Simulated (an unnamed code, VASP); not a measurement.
# Cross-check of NaGeCl3 between VASP and the unnamed code, part 3 of 3

One calculation is typed for both programs; each brings its own data sets. How far apart do they land? The cell is generated by rule, not measured, and may not be a known phase. The cell is taken from a series of runs on this material, whose earlier steps may have relaxed, scaled, displaced or heated it; both programs get it as it stands.

VASP 6.6.1 and the unnamed code.

So far: The structure; the unnamed code: zone-centre phonons, PBEsol; VASP: zone-centre phonons, PBEsol.

## 3. VASP: zone-centre phonons, PBEsol (continued)

Level of this step: PBEsol; plane waves and PAW (Na_pv, Ge_d, Cl); invented cell (VASP).

Numbers of over 12 decimals in the logs are rounded to 6 here.

From OUTCAR (step 3):

```text
ion  position               nearest neighbor table
   1  0.000  0.000  0.000-
   2  0.500  0.500  0.500-   3 2.57   4 2.57   5 2.57   3 2.57   4 2.57   5 2.57
   3  0.500  0.500  0.000-   2 2.57   2 2.57
   4  0.500  0.000  0.500-   2 2.57   2 2.57
   5  0.000  0.500  0.500-   2 2.57   2 2.57

  LATTYP: Found a simple cubic cell.
 ALAT       =     5.1317724219

 Subroutine GETGRP returns: Found 48 space group operations
 (whereof 48 operations were pure point group operations)

The static configuration has the point symmetry O_h .

 Found     20 irreducible k-points:

   k-points           NKPTS =     20   k-points in BZ     NKDIM =     20   number of bands    NBANDS=     27

   dimension x,y,z NGX =    40 NGY =   40 NGZ =   40
   dimension x,y,z NGXF=    80 NGYF=   80 NGZF=   80

   ENCUT  =  500.0 eV  36.75 Ry    6.06 a.u.   9.36  9.36  9.36*2*pi/ulx,y,z

   NELECT =      42.0000    total number of electrons

 k-points in reciprocal lattice and weights: Automatic mesh
   0.00000000  0.00000000  0.00000000       0.005
   0.16666667  0.00000000  0.00000000       0.028
   0.33333333  0.00000000  0.00000000       0.028
   0.50000000  0.00000000  0.00000000       0.014
   0.16666667  0.16666667  0.00000000       0.056
   0.33333333  0.16666667  0.00000000       0.111
   0.50000000  0.16666667  0.00000000       0.056
   0.33333333  0.33333333  0.00000000       0.056
   0.50000000  0.33333333  0.00000000       0.056
[...]
0.50000000  0.50000000  0.33333333       0.028
   0.50000000  0.50000000  0.50000000       0.005

 average (electrostatic) potential at core
       1 -48.6049       2 -77.2334       3 -93.8395       4 -93.8395       5 -93.8395

  Total       -0.0295034     -0.0295034     -0.0295034      0.0000000      0.0000000      0.0000000
  in kB       -0.3497687     -0.3497687     -0.3497687      0.0000000      0.0000000      0.0000000
  external PRESSURE =      -0.3497687 kB  Pullay stress =       0.0000000 kB

  energy-cutoff  :      500.00
  volume of cell :      135.15
      direct lattice vectors                 reciprocal lattice vectors
     5.131772422  0.000000000  0.000000000     0.194864448  0.000000000  0.000000000
     0.000000000  5.131772422  0.000000000     0.000000000  0.194864448  0.000000000
     0.000000000  0.000000000  5.131772422     0.000000000  0.000000000  0.194864448

 POSITION                                       TOTAL-FORCE (eV/Angst)
 -----------------------------------------------------------------------------------
      0.00000      0.00000      0.00000         0.000000      0.000000      0.000000
      2.56589      2.56589      2.56589         0.000000      0.000000      0.000000
      2.56589      2.56589      0.00000         0.000000      0.000000      0.000000
      2.56589      0.00000      2.56589         0.000000      0.000000      0.000000
      0.00000      2.56589      2.56589         0.000000      0.000000      0.000000
[...]
2     0.00000    -7.88185    -0.00000
    3    -0.00000     0.00000     0.78317
 ion    5
    1    -7.88185    -0.00000    -0.00000
    2     0.00000     0.78317     0.00000
    3     0.00000    -0.00000     0.78317

 Eigenvectors and eigenvalues of the dynamical matrix
 ----------------------------------------------------

   1 f  =    2.736562 THz    17.194326 2PiTHz   91.281882 cm-1    11.317506 meV
             X         Y         Z           dx          dy          dz
      0.000000  0.000000  0.000000     0.000000   -0.000000   -0.298231
      2.565886  2.565886  2.565886    -0.000000    0.000000    0.513310
      2.565886  2.565886  0.000000     0.000000   -0.000000    0.428290
      2.565886  0.000000  2.565886     0.000000    0.000000   -0.481736
      0.000000  2.565886  2.565886    -0.000000   -0.000000   -0.481736

   2 f  =    2.736562 THz    17.194326 2PiTHz   91.281882 cm-1    11.317506 meV
             X         Y         Z           dx          dy          dz
      0.000000  0.000000  0.000000    -0.197522   -0.223444    0.000000
      2.565886  2.565886  2.565886     0.339971    0.384587   -0.000000
      2.565886  2.565886  0.000000    -0.319059   -0.360931   -0.000000
      2.565886  0.000000  2.565886    -0.319059    0.320887    0.000000
      0.000000  2.565886  2.565886     0.283661   -0.360931    0.000000

   3 f  =    2.736562 THz    17.194326 2PiTHz   91.281882 cm-1    11.317506 meV
             X         Y         Z           dx          dy          dz
      0.000000  0.000000  0.000000    -0.223444    0.197522    0.000000
      2.565886  2.565886  2.565886     0.384587   -0.339971    0.000000
      2.565886  2.565886  0.000000    -0.360931    0.319059    0.000000
      2.565886  0.000000  2.565886    -0.360931   -0.283661   -0.000000
      0.000000  2.565886  2.565886     0.320887    0.319059   -0.000000

   4 f  =    0.925918 THz     5.817714 2PiTHz   30.885300 cm-1     3.829287 meV
             X         Y         Z           dx          dy          dz
      0.000000  0.000000  0.000000    -0.000000    0.000000   -0.000000
      2.565886  2.565886  2.565886    -0.000000    0.000000   -0.000000
      2.565886  2.565886  0.000000     0.209930   -0.668549    0.000000
      2.565886  0.000000  2.565886    -0.209930    0.000000    0.094719
      0.000000  2.565886  2.565886    -0.000000    0.668549   -0.094719

   5 f  =    0.925918 THz     5.817714 2PiTHz   30.885300 cm-1     3.829287 meV
             X         Y         Z           dx          dy          dz
      0.000000  0.000000  0.000000    -0.000000   -0.000000   -0.000000
      2.565886  2.565886  2.565886    -0.000000   -0.000000   -0.000000
      2.565886  2.565886  0.000000    -0.674542   -0.212105   -0.000000
      2.565886  0.000000  2.565886     0.674542   -0.000000   -0.002075
      0.000000  2.565886  2.565886    -0.000000    0.212105    0.002075

   6 f  =    0.925918 THz     5.817714 2PiTHz   30.885300 cm-1     3.829287 meV
             X         Y         Z           dx          dy          dz
      0.000000  0.000000  0.000000    -0.000000    0.000000    0.000000
      2.565886  2.565886  2.565886    -0.000000   -0.000000    0.000000
      2.565886  2.565886  0.000000     0.030374   -0.089740    0.000000
      2.565886  0.000000  2.565886    -0.030374   -0.000000   -0.700731
      0.000000  2.565886  2.565886    -0.000000    0.089740    0.700731

   7 f  =    0.064853 THz     0.407483 2PiTHz    2.163263 cm-1     0.268210 meV
             X         Y         Z           dx          dy          dz
      0.000000  0.000000  0.000000    -0.227982    0.254617   -0.017742
      2.565886  2.565886  2.565886    -0.381867    0.426481   -0.029718
      2.565886  2.565886  0.000000    -0.272027    0.303808   -0.024360
      2.565886  0.000000  2.565886    -0.272027    0.349596   -0.021170
      0.000000  2.565886  2.565886    -0.313025    0.303808   -0.021170

   8 f  =    0.064853 THz     0.407483 2PiTHz    2.163263 cm-1     0.268210 meV
             X         Y         Z           dx          dy          dz
      0.000000  0.000000  0.000000    -0.255216   -0.227129    0.019939
      2.565886  2.565886  2.565886    -0.427484   -0.380439    0.033398
      2.565886  2.565886  0.000000    -0.304523   -0.271009    0.027377
      2.565886  0.000000  2.565886    -0.304523   -0.311854    0.023792
      0.000000  2.565886  2.565886    -0.350418   -0.271009    0.023792

   9 f  =    0.064853 THz     0.407483 2PiTHz    2.163263 cm-1     0.268210 meV
             X         Y         Z           dx          dy          dz
      0.000000  0.000000  0.000000     0.003060    0.026514    0.341186
      2.565886  2.565886  2.565886     0.005125    0.044411    0.571483
      2.565886  2.565886  0.000000     0.003651    0.031637    0.468457
      2.565886  0.000000  2.565886     0.003651    0.036405    0.407102
      0.000000  2.565886  2.565886     0.004201    0.031637    0.407102

  10 f/i=    1.358958 THz     8.538586 2PiTHz   45.329965 cm-1     5.620197 meV
             X         Y         Z           dx          dy          dz
      0.000000  0.000000  0.000000     0.001361   -0.005573   -0.026603
      2.565886  2.565886  2.565886    -0.031900    0.130655    0.623697
      2.565886  2.565886  0.000000    -0.000315    0.001289   -0.752187
      2.565886  0.000000  2.565886    -0.000315   -0.157571    0.006155
      0.000000  2.565886  2.565886     0.038471    0.001289    0.006155

  11 f/i=    1.358958 THz     8.538586 2PiTHz   45.329965 cm-1     5.620197 meV
             X         Y         Z           dx          dy          dz
      0.000000  0.000000  0.000000     0.005989    0.026043   -0.005149
      2.565886  2.565886  2.565886    -0.140410   -0.610571    0.120724
      2.565886  2.565886  0.000000    -0.001386   -0.006025   -0.145594
      2.565886  0.000000  2.565886    -0.001386    0.736357    0.001191
      0.000000  2.565886  2.565886     0.169336   -0.006025    0.001191

  12 f/i=    1.358958 THz     8.538586 2PiTHz   45.329965 cm-1     5.620197 meV
             X         Y         Z           dx          dy          dz
      0.000000  0.000000  0.000000    -0.026512    0.005597   -0.002528
      2.565886  2.565886  2.565886     0.621574   -0.131219    0.059279
      2.565886  2.565886  0.000000     0.006134   -0.001295   -0.071492
      2.565886  0.000000  2.565886     0.006134    0.158252    0.000585
      0.000000  2.565886  2.565886    -0.749626   -0.001295    0.000585

  13 f/i=    2.622475 THz    16.477499 2PiTHz   87.476366 cm-1    10.845682 meV
             X         Y         Z           dx          dy          dz
      0.000000  0.000000  0.000000    -0.362056    0.811862    0.054711
      2.565886  2.565886  2.565886     0.011743   -0.026332   -0.001775
      2.565886  2.565886  0.000000     0.129287   -0.289910   -0.003726
      2.565886  0.000000  2.565886     0.129287   -0.055292   -0.019537
      0.000000  2.565886  2.565886     0.024658   -0.289910   -0.019537

  14 f/i=    2.622475 THz    16.477499 2PiTHz   87.476366 cm-1    10.845682 meV
             X         Y         Z           dx          dy          dz
      0.000000  0.000000  0.000000    -0.813703   -0.361210   -0.024735
      2.565886  2.565886  2.565886     0.026392    0.011716    0.000802
      2.565886  2.565886  0.000000     0.290567    0.128985    0.001685
      2.565886  0.000000  2.565886     0.290567    0.024600    0.008833
      0.000000  2.565886  2.565886     0.055417    0.128985    0.008833

  15 f/i=    2.622475 THz    16.477499 2PiTHz   87.476366 cm-1    10.845682 meV
             X         Y         Z           dx          dy          dz
      0.000000  0.000000  0.000000     0.000358    0.060042   -0.888590
      2.565886  2.565886  2.565886    -0.000012   -0.001947    0.028821
      2.565886  2.565886  0.000000    -0.000128   -0.021440    0.060517
      2.565886  0.000000  2.565886    -0.000128   -0.004089    0.317309
      0.000000  2.565886  2.565886    -0.000024   -0.021440    0.317309

 MACROSCOPIC STATIC DIELECTRIC TENSOR IONIC CONTRIBUTION
 ------------------------------------------------------
           1.833256     0.000000    -0.000000
           0.000000     1.833256    -0.000000
          -0.000000    -0.000000     1.833256
 ------------------------------------------------------

 ELASTIC MODULI CONTR FROM IONIC RELAXATION (kBar)
 Direction    XX          YY          ZZ          XY          YZ          ZX
 --------------------------------------------------------------------------------
 XX           0.0000      0.0000      0.0000      0.0000      0.0000      0.0000
 YY           0.0000      0.0000      0.0000      0.0000      0.0000      0.0000
 ZZ           0.0000      0.0000      0.0000      0.0000      0.0000      0.0000
 XY           0.0000      0.0000      0.0000      0.0000      0.0000      0.0000
 YZ           0.0000      0.0000      0.0000      0.0000      0.0000      0.0000
 ZX           0.0000      0.0000      0.0000      0.0000      0.0000      0.0000
 --------------------------------------------------------------------------------

 PIEZOELECTRIC TENSOR IONIC CONTR  for field in x, y, z        (C/m^2)
          XX          YY          ZZ          XY          YZ          ZX
  --------------------------------------------------------------------------------
  x     0.00000     0.00000     0.00000     0.00000     0.00000     0.00000
  y     0.00000     0.00000     0.00000     0.00000     0.00000     0.00000
  z     0.00000     0.00000     0.00000     0.00000     0.00000     0.00000
```

The gap is read on the k-mesh alone, so it is an upper bound where the band edges lie off the mesh. Energies printed during the response cycles are not total energies of the cell. With a direct gap this small, the dielectric response converges slowly with the mesh, so tensor and charges are uncertain; a mesh that holds the point of the least gap tends to give too large a tensor. With imaginary modes the cell is no minimum, so the ionic parts of its dielectric, piezoelectric and elastic tensors have no meaning. The PAW data sets were made with PBE, which is usual practice but a small mismatch for other functionals.

## 4. Differences

Known differences besides the potentials themselves: fixed occupations in the unnamed code, narrow Gaussian smearing in VASP; VASP's response is taken on the typed mesh, the unnamed code refines its own for the field response alone; the data sets hold 44 valence electrons in the unnamed code (on its default PAW (the set named soft_2) files) and 42 in VASP; the cutoff is 420 eV in the unnamed code and 500 eV in VASP; the unnamed code makes its cores anew for this functional, VASP keeps those of its PBE data sets. Total energies have different zeros and are not compared.

The two programs side by side:

| quantity | unnamed code | VASP | difference |
| --- | --- | --- | --- |
| ε∞ xx | 7.44 | 27.15 | -72.59 % |
| ε∞ yy | 7.44 | 27.15 | -72.59 % |
| ε∞ zz | 7.44 | 27.15 | -72.59 % |
| Born charge of Na1 (mean of the diagonal) (e) | 1.31 | 1.44 | -0.13 |
| Born charge of Ge2 (mean of the diagonal) (e) | 5.04 | 4.88 | +0.17 |
| Born charge of Cl3 (mean of the diagonal) (e) | -2.12 | -2.11 | -0.01 |
| optical mode 1 to 3 (imaginary, printed as negative) (cm⁻¹) | -90.6 | -87.5 | -3.1 |
| optical mode 4 to 6 (imaginary, printed as negative) (cm⁻¹) | -46.0 | -45.3 | -0.6 |
| optical mode 7 to 9 (cm⁻¹) | 26.9 | 30.9 | -4.0 |
| optical mode 10 to 12 (cm⁻¹) | 91.5 | 91.3 | +0.21 % |

Modes are paired by rising frequency, not by their patterns, so a pair may set unlike modes beside each other; they are those without the splitting of longitudinal modes.

## 5. Results

```yaml
difference_in_eps_infinity_xx_zone_centre_phonons_pbesol: -73 %
```

**Reading.** The difference in ε∞ xx is -73 % (zone-centre phonons, PBEsol), beyond the 5 % picked in this series as the mark of a large difference. The data sets hold unlike numbers of valence electrons (44 in the unnamed code and 42 in VASP), so part of the differences may come from the potentials. What causes the difference of the zone-centre phonons, PBEsol pair stays open here. How closely two codes agree says nothing of how well the functional describes the real material.

Wall times of the underlying runs (PBEsol, NaGeCl3, 5 atoms, k-mesh 6×6×6), on shared hosts:

| program | run | cutoff | hardware | wall time |
| --- | --- | --- | --- | --- |
| VASP | DFPT phonons and dielectric response | 500 eV | 2 MPI ranks of Intel Xeon Platinum 8488C (Sapphire Rapids) | not given |
| unnamed code | DFPT phonons | 420 eV | 8 threads of Arm Neoverse N1 | 61 s |

## Rerun: too coarse a k mesh for the dielectric tensor

The dielectric tensor of VASP's phonon run of NaGeCl3 at PBEsol comes from a 6×6×6 mesh. It converges far more slowly with the k mesh than the energy does, because the transitions with the least energy weigh most and often lie in a small part of the zone. VASP doesn't warn of that, so only denser meshes can show it.

The rerun has a denser mesh (without the modes, to save time). Changes to INCAR:

```diff
-IBRION = 8
-KPAR = 2
```

KPOINTS:

```
Automatic mesh
0
Gamma
36 36 36
0 0 0
```

VASP rounds the bands to 32 for these ranks. The runs of the test:

| run | k mesh | ε∞ xx | Born charge xx of the first Na (e) | Born charge xx of the first Ge (e) |
| --- | --- | --- | --- | --- |
| first run | 6×6×6 | 27.146 | 1.437 | 4.878 |
| the same again | 6×6×6 | 27.146 | 1.437 | 4.878 |
| test | 9×9×9 | 6.235 | 1.290 | 5.037 |
| test | 12×12×12 | 9.555 | 1.318 | 5.022 |
| test | 18×18×18 | 7.899 | 1.311 | 5.042 |
| test | 24×24×24 | 7.552 | 1.310 | 5.046 |
| rerun | 36×36×36 | 7.420 | 1.310 | 5.048 |

The series hasn't fully settled: in its last step ε∞ xx goes from 7.552 to 7.420 (-1.8 %), so the rerun's values aren't final. The first run was on 2 MPI ranks of Intel Xeon Platinum 8488C (Sapphire Rapids), shared host. The new runs used another build of VASP 6.6.1, and the rerun was on 8 MPI ranks of AMD EPYC (Zen 3) in a virtual machine, shared host.

ε∞ xx goes from 27.146 to 7.420 (-72.7 %), the Born charge xx of the first Na goes from 1.437 to 1.310 e (-8.9 %) and the Born charge xx of the first Ge goes from 4.878 to 5.048 e (+3.5 %). These values supersede the first ones. Other numbers and conclusions that rest on the first run may be off too.

Beside the unnamed code, whose run is unchanged and keeps its own mesh (differences are the unnamed code less VASP):

| quantity | unnamed code | VASP, first | VASP, rerun | difference, first | difference, rerun |
| --- | --- | --- | --- | --- | --- |
| ε∞ xx | 7.442 | 27.146 | 7.420 | -19.705 | +0.022 |
| mean Born charge of the first Na (e) | 1.311 | 1.437 | 1.310 | -0.126 | +0.001 |
| mean Born charge of the first Ge (e) | 5.044 | 4.878 | 5.048 | +0.166 | -0.003 |
| mean Born charge of the first Cl (e) | -2.118 | -2.105 | -2.119 | -0.013 | +0.001 |

The rerun lies closer to the unnamed code in every row, so VASP's set-up was at least part of the first difference there.

[Lines on the potential files, build, host, timing and source positions are cut from VASP's logs without a mark.]

[Logs are printed without paths, hosts, clocks, repeated set-up lines and the standing remarks that a program may print on its own settings, such as how far it seeks lower states.]

[Hosts, paths, dates, database ids (printed as entryN), source tags and the programs' standing remarks are cut or masked in the printed files.]

[VASP runs that did not converge can be left out without a line of their own.]
